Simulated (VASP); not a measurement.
Input of a VASP 6.6.1 run:

INCAR

```
SYSTEM = Ge3N
PREC = Accurate
ENCUT = 600
EDIFF = 1E-7
ISMEAR = 0
SIGMA = 0.1
LREAL = .False.
LASPH = .True.
NELM = 80
ALGO = Normal
ISIF = 3
LWAVE = .False.
LCHARG = .False.
GGA = PE
IBRION = 2
NSW = 90
EDIFFG = -0.04
```

Contents of KPOINTS:

```
Automatic mesh
0
Gamma
  4 4 4
  0 0 0
```

Contents of POSCAR:

```
Ge3N
1.0
    0.0000000000      3.4143587100      3.4143587100
    3.4143587100      0.0000000000      3.4143587100
    3.4143587100      3.4143587100      0.0000000000
Ge N
3 1
Direct
    0.0000000000      0.0000000000      0.0000000000
    0.2500000000      0.2500000000      0.2500000000
    0.7500000000      0.7500000000      0.7500000000
    0.5000000000      0.5000000000      0.5000000000
```

Potentials or basis: VASP PAW PBE potentials, release 64 (Ge_d, N).

The run is started by

```bash
$ cat potpaw_PBE.64/Ge_d/POTCAR potpaw_PBE.64/N/POTCAR > POTCAR
$ mpirun -np 1 vasp_std > vasp.out
```

Predict the relaxed volume.

15.35 Å³/atom.

Predict the space group after relaxing (to 0.1 Å).

Fm-3m (No. 225).

What does it give for the relaxed cell?

a = 4.428 Å, b = 4.428 Å, c = 4.428 Å, α = 60.00°, β = 60.00°, γ = 60.00°.

Final structure:
```
CELL_PARAMETERS angstrom
0.00000 3.13097 3.13097
3.13097 0.00000 3.13097
3.13097 3.13097 0.00000
ATOMIC_POSITIONS crystal
Ge 0.00000 0.00000 0.00000
Ge 0.25000 0.25000 0.25000
Ge 0.75000 0.75000 0.75000
N 0.50000 0.50000 0.50000
```

Caveat: the k points lie up to 0.43 Å⁻¹ apart in the final cell; the volume moved by over 15 % at a fixed basis, so the end points are rough; the highest band isn't always empty, so the run may have too few bands.

Timing: the PBE cell relaxation behind this (4 atoms in its input) took 2.3 min of wall time on one MPI rank of Intel Xeon 8259CL. The host was shared, so the time is rough.

Follow-up:

There is a warning in the output of the VASP run above:

```
Your highest band is occupied at some k-points! Unless you are
performing a calculation for an insulator or semiconductor, without
unoccupied bands, you have included TOO FEW BANDS!! Please increase
the parameter NBANDS in file INCAR to ensure that the highest band
is unoccupied at all k-points. It is always recommended to include
a few unoccupied bands to accelerate the convergence of
molecular-dynamics runs (even for insulators or semiconductors),
since the presence of unoccupied bands improves wavefunction
prediction and helps to suppress 'band-crossings'.
```

With 28 bands the highest one wasn't always empty. A run without an empty band can't tell whether further states should be occupied, and if they should, its results are off.

So the calculation was run again with this line in the INCAR, and nothing else changed:

```
NBANDS = 40
```

The warning no longer appears.

|  | first run | second run |
| --- | --- | --- |
| relaxed volume per atom (Å³) | 15.35 | 15.35 |
| relaxed length of the first cell vector (Å) | 4.428 | 4.428 |

Here the values hardly move, which could only be known by checking.

Both runs used VASP 6.6.1, the later one in a build with local bug fixes. The second took 119 s on one core of an Intel Xeon Platinum 8375C, on a shared host.
